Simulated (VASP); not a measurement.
Runs of VASP 6.6.1 on MnPtS3. It takes space group Pm-3m (No. 221, cubic). The conventional cell has a = 4.591 Å, b = 4.591 Å, c = 4.591 Å, α = 90.00°, β = 90.00°, γ = 90.00°. Around Mn (site symmetry m-3m) lie 12 S at 3.25 Å. Around Pt (site symmetry m-3m) lie 6 S at 2.30 Å. Around S (site symmetry 4/mmm) lie 2 Pt at 2.30 Å. The cell was built by a generator and needn't be a form met in nature.

```tsv
task	level	spin	U	cell	k mesh	cutoff (eV)	smearing	LDAUTYPE	hund's J	k mesh for the DOS	pressure (GPa)	moment (μB)	relaxed volume (Å³/atom)
single point	PBE	collinear, ferromagnetic start	-	as given	6 × 6 × 6	520	fermi-dirac 0.05 eV	-	-	-	(b)	4.36	-
relaxation of cell and atoms	PBEsol	collinear, ferromagnetic start	-	relaxed	6 × 6 × 6	600	gaussian 0.05 eV	-	-	-	0.0	4.34	20.10
density of states	PBEsol+D3+U	collinear, ferromagnetic start, SOC	Mn d U = 8 eV, J = 1.0 eV, Pt d U = 5.3 eV, J = 1.0 eV	as given	5 × 5 × 5	520	gaussian 0.01 eV	1	1	8 × 8 × 8	-	(a)	-
relaxation of cell and atoms	PBE	collinear, ferromagnetic start	-	relaxed	6 × 6 × 6	600	gaussian 0.05 eV	-	-	-	0.1	4.32	20.91
```

Alike in all rows: potentials or basis VASP PAW PBE potentials, release 64 (Mn_pv, Pt, S).

Estimate the missing entries.

(a) 4.97; (b) 8.0.

Caveats: a cell with one magnetic atom can't hold antiferromagnetic order, which such compounds often take; the bands computed are all filled at some k points, so no gap is given (some runs); the PAW data sets were made with another functional, which shifts forces and pressure a little (some runs); semilocal functionals often make such compounds metallic where correlation or magnetic order opens a gap, which also shifts bond lengths (some runs).

Not every run made on this cell is shown here.

Cost: 4 timed runs behind this (inputs of 5 atoms) took 60 s to 7.6 min of wall time each, on one MPI rank of Intel Xeon 6975P-C (Granite Rapids). Of these: PBE single point, 60 s; PBEsol cell relaxation, 3.3 min; PBE cell relaxation, 5.9 min. Launch command of the longest: `mpirun -np 1 vasp_ncl > vasp.out`. This isn't a like-for-like benchmark. The hosts were shared with other jobs.

Follow-up:

There is a warning in the output of one of the VASP runs behind these results (MnPtS3, PBEsol, 6×6×6 mesh):

```
Your highest band is occupied at some k-points! Unless you are
performing a calculation for an insulator or semiconductor, without
unoccupied bands, you have included TOO FEW BANDS!! Please increase
the parameter NBANDS in file INCAR to ensure that the highest band
is unoccupied at all k-points. It is always recommended to include
a few unoccupied bands to accelerate the convergence of
molecular-dynamics runs (even for insulators or semiconductors),
since the presence of unoccupied bands improves wavefunction
prediction and helps to suppress 'band-crossings'.
```

With 26 bands the highest one wasn't always empty. A run without an empty band can't tell whether further states should be occupied, and if they should, its results are off.

The run was repeated with this line in the INCAR, and nothing else changed:

```
NBANDS = 37
```

The warning no longer appears.

|  | first run | second run |
| --- | --- | --- |
| relaxed volume per atom (Å³) | 20.10 | 20.10 |
| size of the cell's net moment (μB) | 4.34 | 4.34 |

Here the values hardly move, which could only be known by checking.

Both runs used VASP 6.6.1, the later one in a build with local bug fixes. The second took 8.3 min on one core of an Intel Xeon Platinum 8375C, on a shared host.
